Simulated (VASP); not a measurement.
# Ga2O3 (R-3c) in VASP: further runs

The runs below take Ga2O3 through relaxation of cell and atoms, with PBEsol, PBE, LDA.

Program: VASP 6.6.1. These are calculated values, not measurements. Logs are shortened: lines on timing, memory, paths and dates and some standing lists are left out, and cuts for length are marked.

## 1. The crystal as given

The structure is trigonal, space group R-3c (No. 167). Conventional cell: a = 4.974 Å, b = 4.974 Å, c = 13.577 Å, α = 90.00°, β = 90.00°, γ = 120.00°. Ga (site symmetry 3) has 6 O at 1.94 to 2.06 Å as nearest neighbours. O (site symmetry 2) has 4 Ga at 1.94 to 2.06 Å as nearest neighbours.

The cell is a database's computed one.

## 2. Relaxation of cell and atoms, PBEsol

Contents of INCAR:

```
SYSTEM = Ga2O3
  ALGO = Normal
  EDIFF = 1E-6
  EDIFFG = -0.01
  ENCUT = 600
  GGA = PS
  IBRION = 2
  ISIF = 3
  ISMEAR = 0
  KPAR = 2
  LASPH = .TRUE.
  LCHARG = .FALSE.
  LREAL = .FALSE.
  LWAVE = .FALSE.
  NELM = 60
  NSW = 60
  PREC = Accurate
  SIGMA = 0.02
```

Contents of KPOINTS:

```
k-points
0
G
  2 2 2
  0 0 0
```

Contents of POSCAR:

```
Ga2O3
1.0
    2.4869998300      1.4358700200      4.5258320900
   -2.4869998300      1.4358700200      4.5258320900
    0.0000000000     -2.8717400400      4.5258320900
Ga O
4 6
Direct
    0.6479040000      0.6479040000      0.6479040000
    0.8520960000      0.8520960000      0.8520960000
    0.1479040000      0.1479040000      0.1479040000
    0.3520960000      0.3520960000      0.3520960000
    0.4438545000      0.0561455000      0.7500000000
    0.9438545000      0.2500000000      0.5561455000
    0.0561455000      0.7500000000      0.4438545000
    0.7500000000      0.4438545000      0.0561455000
    0.2500000000      0.5561455000      0.9438545000
    0.5561455000      0.9438545000      0.2500000000
```

Potentials or basis: VASP PAW PBE potentials, release 64 (Ga_d, O).

The run is started by

```bash
$ cat potpaw_PBE.64/Ga_d/POTCAR potpaw_PBE.64/O/POTCAR > POTCAR
$ mpirun -np 4 vasp_std > vasp.out
```

OUTCAR:

```text
SYSTEM = Ga2O3
   EDIFF = 1E-6
   EDIFFG = -0.01
   ENCUT = 600
   GGA = PS
   IBRION = 2
   ISIF = 3
   ISMEAR = 0
   LASPH = .TRUE.
   LREAL = .FALSE.
   NELM = 60
   NSW = 60
   PREC = Accurate

 ion  position               nearest neighbor table
   1  0.648  0.648  0.648-   9 1.94  10 1.94   6 1.94   7 2.06   8 2.06   5 2.06   2 2.77   4 2.92
                             4 2.92   4 2.92
   2  0.852  0.852  0.852-   6 1.94  10 1.94   9 1.94   7 2.06   8 2.06   5 2.06   1 2.77   3 2.92
                             3 2.92   3 2.92
   3  0.148  0.148  0.148-   7 1.94   5 1.94   8 1.94   6 2.06   9 2.06  10 2.06   4 2.77   2 2.92
                             2 2.92   2 2.92
   4  0.352  0.352  0.352-   8 1.94   5 1.94   7 1.94   6 2.06   9 2.06  10 2.06   3 2.77   1 2.92
                             1 2.92   1 2.92
   5  0.444  0.056  0.750-   3 1.94   4 1.94   1 2.06   2 2.06
   6  0.944  0.250  0.556-   2 1.94   1 1.94   3 2.06   4 2.06
   7  0.056  0.750  0.444-   3 1.94   4 1.94   1 2.06   2 2.06
   8  0.750  0.444  0.056-   4 1.94   3 1.94   1 2.06   2 2.06
   9  0.250  0.556  0.944-   1 1.94   2 1.94   3 2.06   4 2.06
  10  0.556  0.944  0.250-   1 1.94   2 1.94   3 2.06   4 2.06

  LATTYP: Found a trigonal (rhomboedric) cell.
 ALAT       =     5.3600416953
 COS(alpha) =     0.5694286088

  Lattice vectors:

 A1 = (   2.4869998300,   1.4358700200,   4.5258320900)
 A2 = (  -2.4869998300,   1.4358700200,   4.5258320900)
 A3 = (   0.0000000000,  -2.8717400400,   4.5258320900)

Analysis of symmetry for initial positions (statically):
=====================================================================
 Subroutine PRICEL returns:
 Original cell was already a primitive cell.

 Routine SETGRP: Setting up the symmetry group for a
 trigonal (rhombohedral) supercell.

 Subroutine GETGRP returns: Found 12 space group operations
 (whereof  6 operations were pure point group operations)
 out of a pool of 12 trial point group operations.

The static configuration has the point symmetry S_6 .
 The point group associated with its full space group is D_3d.

Analysis of symmetry for dynamics (positions and initial velocities):
=====================================================================
 Subroutine PRICEL returns:
 Original cell was already a primitive cell.

 Routine SETGRP: Setting up the symmetry group for a
 trigonal (rhombohedral) supercell.

 Subroutine GETGRP returns: Found 12 space group operations
 (whereof  6 operations were pure point group operations)
 out of a pool of 12 trial point group operations.

The dynamic configuration has the point symmetry S_6 .
 The point group associated with its full space group is D_3d.

 Subroutine INISYM returns: Found 12 space group operations
 (whereof  6 operations are pure point group operations),
 and found     1 'primitive' translations

----------------------------------------------------------------------------------------

                                     Primitive cell

  volume of cell :      96.9707

  direct lattice vectors                    reciprocal lattice vectors
     2.486999830  1.435870020  4.525832090     0.201045450  0.116073645  0.073651282
    -2.486999830  1.435870020  4.525832090    -0.201045450  0.116073645  0.073651282
     0.000000000 -2.871740040  4.525832090     0.000000000 -0.232147290  0.073651282

  length of vectors
     5.360041695  5.360041695  5.360041694     0.243550560  0.243550560  0.243550560

  position of ions in fractional coordinates (direct lattice)
     0.647904000  0.647904000  0.647904000
     0.852096000  0.852096000  0.852096000
     0.147904000  0.147904000  0.147904000
     0.352096000  0.352096000  0.352096000
     0.443854500  0.056145500  0.750000000
     0.943854500  0.250000000  0.556145500
     0.056145500  0.750000000  0.443854500
     0.750000000  0.443854500  0.056145500
     0.250000000  0.556145500  0.943854500
     0.556145500  0.943854500  0.250000000

  ion indices of the primitive-cell ions
   primitive index   ion index
                 1           1
                 2           2
                 3           3
                 4           4
                 5           5
                 6           6
                 7           7
                 8           8
                 9           9
                10          10

----------------------------------------------------------------------------------------

 KPOINTS: k-points

Automatic generation of k-mesh.
 Grid dimensions read from file:
 generate k-points for:    2    2    2

 Generating k-lattice:

  Cartesian coordinates                     Fractional coordinates (reciprocal lattice)
     0.100522725  0.058036822  0.036825641     0.500000000  0.000000000  0.000000000
    -0.100522725  0.058036822  0.036825641     0.000000000  0.500000000  0.000000000
     0.000000000 -0.116073645  0.036825641     0.000000000  0.000000000  0.500000000

  Length of vectors
     0.121775280  0.121775280  0.121775280

  Shift w.r.t. Gamma in fractional coordinates (k-lattice)
     0.000000000  0.000000000  0.000000000

 Subroutine IBZKPT returns following result:
 ===========================================

 Found      4 irreducible k-points:

 Following reciprocal coordinates:
            Coordinates               Weight
  0.000000  0.000000  0.000000      1.000000
  0.500000  0.000000  0.000000      3.000000
  0.500000  0.500000  0.000000      3.000000
  0.500000  0.500000  0.500000      1.000000
   k-points           NKPTS =      4   k-points in BZ     NKDIM =      4   number of bands    NBANDS=     52
   number of dos      NEDOS =    301   number of ions     NIONS =     10
   total plane-waves  NPLWV = 110592
   dimension x,y,z NGX =    48 NGY =   48 NGZ =   48
   dimension x,y,z NGXF=    96 NGYF=   96 NGZF=   96
   ions per type =               4   6
   NGX,Y,Z   is equivalent  to a cutoff of  14.89, 14.89, 14.89 a.u.
   NGXF,Y,Z  is equivalent  to a cutoff of  29.78, 29.78, 29.78 a.u.
 SYSTEM =  Ga2O3
   PREC   = accura    normal or accurate (medium, high low for compatibility)
   ISTART =      0    job   : 0-new  1-cont  2-samecut
   ICHARG =      2    charge: 1-file 2-atom 10-const
   ISPIN  =      1    spin polarized calculation?
   LNONCOLLINEAR =      F non collinear calculations
   LSORBIT =      F    spin-orbit coupling
   LASPH  =      T    aspherical Exc in radial PAW
   ENCUT  =  600.0 eV  44.10 Ry    6.64 a.u.  10.71 10.71 10.71*2*pi/ulx,y,z
   NELM   =     60;   NELMIN=  2; NELMDL= -5     # of ELM steps
   EDIFF  = 0.1E-05   stopping-criterion for ELM
   LREAL  =      F    real-space projection
   EDIFFG = -.1E-01   stopping-criterion for IOM
   NSW    =     60    number of steps for IOM
   IBRION =      2    ionic relax: 0-MD 1-quasi-New 2-CG
   NFREE  =      1    steps in history (QN), initial steepest desc. (CG)
   ISIF   =      3    stress and relaxation
   ISYM   =      2    0-nonsym 1-usesym 2-fastsym
   POTIM  = 0.5000    time-step for ionic-motion
   TEBEG  =    0.0;   TEEND  =   0.0 temperature during run
   PSTRESS=    0.0 pullay stress
   NELECT =      88.0000    total number of electrons
   NUPDOWN=      -1.0000    fix difference up-down
   EMIN   =  10.00;   EMAX   =-10.00  energy-range for DOS
   EFERMI =   0.00;   METHOD = LEGACY
   ISMEAR =     0;   SIGMA  =   0.02  broadening in eV -4-tet -1-fermi 0-gaus
   EFERMI_NEDOS =   21; number of points for ismear=-14 and -15
   IALGO  =     38    algorithm
   IMIX   =      4    mixing-type and parameters
     AMIX     =   0.40;   BMIX     =  1.00
     AMIX_MAG =   1.60;   BMIX_MAG =  1.00
  volume/ion in A,a.u.               =       9.70        65.44
  Fermi-wavevector in a.u.,A,eV,Ry     =   1.584974  2.995167 34.179784  2.512143
  Thomas-Fermi vector in A             =   2.684510
   LORBIT       =      0    0 simple, 1 ext, 2 COOP (PROOUT), +10 PAW based schemes
   GGA     = PS    functional components
   LHFCALC =     F    Hartree Fock is set to
   AEXX    =    0.0000 exact exchange contribution
   IVDW    =     0    specifies the selected vdW correction
   LEPSILON=     F    determine dielectric tensor
   LRPA    =     F    only Hartree local field effects (RPA)
 conjugate gradient relaxation of ions
 non-spin polarized calculation
 Gauss-broadening in eV      SIGMA  =   0.02
  energy-cutoff  :      600.00
  volume of cell :       96.97
 maximum number of plane-waves:      3260
 NGX is ok and might be reduce to    48
   NGX = 21   NGY = 21   NGZ = 21

--------------------------------------- Ionic step        1  -------------------------------------------

 number of electron      88.0000007 magnetization

 Free energy of the ion-electron system (eV)
  ---------------------------------------------------
  ext. energy  EPLUGINS =         0.00000000
  ---------------------------------------------------
  free energy    TOTEN  =       -63.64982359 eV

  energy without entropy =      -63.64982359  energy(sigma->0) =      -63.64982359

------------------------ aborting loop because EDIFF is reached ----------------------------------------

  FORCE on cell =-STRESS in cart. coord.  units (eV):
  Direction    XX          YY          ZZ          XY          YZ          ZX
  --------------------------------------------------------------------------------------
  -------------------------------------------------------------------------------------
  Total        0.7188914      0.7188914     -0.3232275      0.0000000      0.0000000     -0.0000000
  in kB       11.8777267     11.8777267     -5.3404551      0.0000000      0.0000000     -0.0000000
  external PRESSURE =       6.1383328 kB  Pullay stress =       0.0000000 kB
[... 249 lines left out ...]
  energy  without entropy=      -63.7083263510  energy(sigma->0) =      -63.70832635

--------------------------------------- Ionic step        7  -------------------------------------------

 number of electron      87.9999990 magnetization

 Free energy of the ion-electron system (eV)
  ---------------------------------------------------
  ext. energy  EPLUGINS =         0.00000000
  ---------------------------------------------------
  free energy    TOTEN  =       -63.70835383 eV

  energy without entropy =      -63.70835383  energy(sigma->0) =      -63.70835383

 E-fermi :   4.3952     XC(G=0): -12.4346

 val. band max:        4.2161190006   @ k =   0.5000   0.5000   0.0000
 cond. band min:       7.0537669510   @ k =   0.0000   0.0000   0.0000
 fundamental gap:      2.8376479504
 Fermi energy:         4.3951918180

 k-point     1 :       0.0000    0.0000    0.0000
  band No.  band energies     occupation
      1     -14.5740      2.00000
      2     -12.5356      2.00000
      3     -12.5356      2.00000
      4     -12.4979      2.00000
      5     -12.4903      2.00000
      6     -12.4903      2.00000
[... 44 lines left out ...]
     51      14.4827      0.00000
     52      15.0749      0.00000

 k-point     2 :       0.5000    0.0000    0.0000
  band No.  band energies     occupation
      1     -13.5828      2.00000
      2     -13.5828      2.00000
      3     -12.5972      2.00000
      4     -12.5972      2.00000
      5     -12.4972      2.00000
      6     -12.4972      2.00000
[... 44 lines left out ...]
     51      14.5693      0.00000
     52      14.5693      0.00000

 k-point     3 :       0.5000    0.5000    0.0000
  band No.  band energies     occupation
      1     -13.6457      2.00000
      2     -12.9654      2.00000
      3     -12.9238      2.00000
      4     -12.7545      2.00000
      5     -12.5959      2.00000
      6     -12.5017      2.00000
[... 44 lines left out ...]
     51      13.5366      0.00000
     52      15.3714      0.00000

 k-point     4 :       0.5000    0.5000    0.5000
  band No.  band energies     occupation
      1     -13.6700      2.00000
      2     -13.6700      2.00000
      3     -12.5158      2.00000
      4     -12.5158      2.00000
      5     -12.5158      2.00000
      6     -12.5158      2.00000
[... 81 lines left out ...]
  FREE ENERGIE OF THE ION-ELECTRON SYSTEM (eV)
  ---------------------------------------------------
  free  energy   TOTEN  =       -63.7083538285 eV

  energy  without entropy=      -63.7083538285  energy(sigma->0) =      -63.70835383

 reached required accuracy - stopping structural energy minimisation
```

Run time: 43 s. Hardware: 4 MPI ranks of Intel Xeon 6975P-C (Granite Rapids), shared host; peak memory 0.24 GiB.

What came out:

```
Free energy                            : -63.7084 eV
Relaxed volume                         : 9.70 Å³/atom
Relaxed cell                           : a = 5.326 Å, b = 5.326 Å, c = 5.326 Å, α = 56.04°, β = 56.04°, γ = 56.04°
Space group after relaxing (to 0.05 Å) : R-3c (No. 167)
Energy gained by relaxing              : 5.9 meV/atom
Ionic steps                            : 7
Pressure after relaxing                : -0.1 GPa
Largest force after relaxing           : 0.006 eV/Å
Band gap on the k mesh                 : 2.84 eV, indirect (least direct gap 2.95 eV)
```

Forces in eV/Å, atoms in the order of the input:
```
Ga   0.000  0.000  0.006
Ga   0.000  0.000 -0.006
Ga   0.000  0.000  0.006
Ga   0.000  0.000 -0.006
O   -0.002  0.000  0.000
O   -0.001 -0.002  0.000
O    0.001  0.002  0.000
O    0.001 -0.002  0.000
O   -0.001  0.002  0.000
O    0.002  0.000  0.000
```

The path:
| step | energy change (eV) | largest force (eV/Å) | pressure (GPa) | volume (Å³) |
| --- | --- | --- | --- | --- |
| 1 | 0.0000 | 0.4820 | 0.61 | 96.97 |
| 2 | -0.0377 | 0.2275 | -0.77 | 97.49 |
| 3 | -0.0484 | 0.0928 | -2.00 | 98.00 |
| 4 | -0.0529 | 0.0954 | 1.75 | 96.28 |
| 5 | -0.0576 | 0.0563 | 0.12 | 96.99 |
| 6 | -0.0585 | 0.0110 | -0.11 | 97.06 |
| 7 | -0.0585 | 0.0063 | -0.06 | 97.05 |

Final structure:
```
CELL_PARAMETERS angstrom
2.50227 1.44469 4.47435
-2.50227 1.44469 4.47435
0.00000 -2.88938 4.47435
ATOMIC_POSITIONS crystal
Ga 0.64403 0.64403 0.64403
Ga 0.85597 0.85597 0.85597
Ga 0.14403 0.14403 0.14403
Ga 0.35597 0.35597 0.35597
O 0.44656 0.05344 0.75000
O 0.94656 0.25000 0.55344
O 0.05344 0.75000 0.44656
O 0.75000 0.44656 0.05344
O 0.25000 0.55344 0.94656
O 0.55344 0.94656 0.25000
```

Caveat: the k mesh is coarse (spacing up to 0.77 Å⁻¹), so the values aren't converged; the PAW data sets were made with another functional, which shifts forces and pressure a little. A k mesh can miss the band edges.

(Continued in part 2 of 2.)
